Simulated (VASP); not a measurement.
Hf2F3:

```
Hf F
1.0
     4.46185    0.00000    0.00000
     0.00000    4.46185    0.00000
     0.00000    0.00000    4.46185
Hf F
2 3
Cartesian
  2.2309 2.2309 2.2309
  0.0000 0.0000 0.0000
  0.0000 2.2309 2.2309
  2.2309 0.0000 2.2309
  2.2309 2.2309 0.0000
```

- Program: VASP 6.6.1
- Task: relaxation of cell and atoms
- Functional: PBE
- Potentials or basis: VASP PAW PBE potentials, release 64 (Hf_pv, F)
- Cutoff: 600 eV
- k mesh: 4 × 4 × 4
- Occupations: gaussian, width 0.1 eV
- Spin: no spin polarisation

At the start: pressure -5.5 GPa; volume 17.77 Å³/atom.

Q: How do energy, volume and symmetry change on relaxing?

A: Over 3 steps the energy falls by 24.8 meV/atom and the volume is 16.40 Å³/atom (-7.7 %); space group Pm-3m (No. 221, to 0.05 Å).

The path:
```
step  energy change (eV)  largest force (eV/Å)  pressure (GPa)  volume (Å³)
   1              0.0000                0.0000           -5.47        88.83
   2             -0.1224                0.0000            0.77        81.25
   3             -0.1242                0.0000            0.00        82.01
```

Final structure:
```yaml
crystal:
  lattice:
    - [4.34464, 0.00000, 0.00000]
    - [0.00000, 4.34464, 0.00000]
    - [0.00000, 0.00000, 4.34464]
  atoms:
    - { symbol: Hf, position: [0.50000, 0.50000, 0.50000] }
    - { symbol: Hf, position: [0.00000, 0.00000, 0.00000] }
    - { symbol: F, position: [0.00000, 0.50000, 0.50000] }
    - { symbol: F, position: [0.50000, 0.00000, 0.50000] }
    - { symbol: F, position: [0.50000, 0.50000, 0.00000] }
```

Run time: the PBE cell relaxation behind this (5 atoms in its input) needed 1.8 min (wall time) on one MPI rank of Intel Xeon 8259CL. The command was `mpirun -np 1 vasp_std > vasp.out`. The host was shared with other jobs, which can slow a run.

Refining the calculation:

The output of the VASP run above holds a warning:

```
Your highest band is occupied at some k-points! Unless you are
performing a calculation for an insulator or semiconductor, without
unoccupied bands, you have included TOO FEW BANDS!! Please increase
the parameter NBANDS in file INCAR to ensure that the highest band
is unoccupied at all k-points. It is always recommended to include
a few unoccupied bands to accelerate the convergence of
molecular-dynamics runs (even for insulators or semiconductors),
since the presence of unoccupied bands improves wavefunction
prediction and helps to suppress 'band-crossings'.
```

With 24 bands the highest one wasn't always empty. A run without an empty band can't tell whether further states should be occupied, and if they should, its results are off.

The run was repeated with this line in the INCAR, and nothing else changed:

```
NBANDS = 34
```

The warning no longer appears.

|  | first run | second run |
| --- | --- | --- |
| relaxed volume per atom (Å³) | 16.40 | 16.40 |
| relaxed length of the first cell vector (Å) | 4.345 | 4.345 |

Here the values hardly move, which could only be known by checking.

Both runs used VASP 6.6.1, the later one in a build with local bug fixes. The second took 56 s on one core of an Intel Xeon 6975P-C, on a shared host.
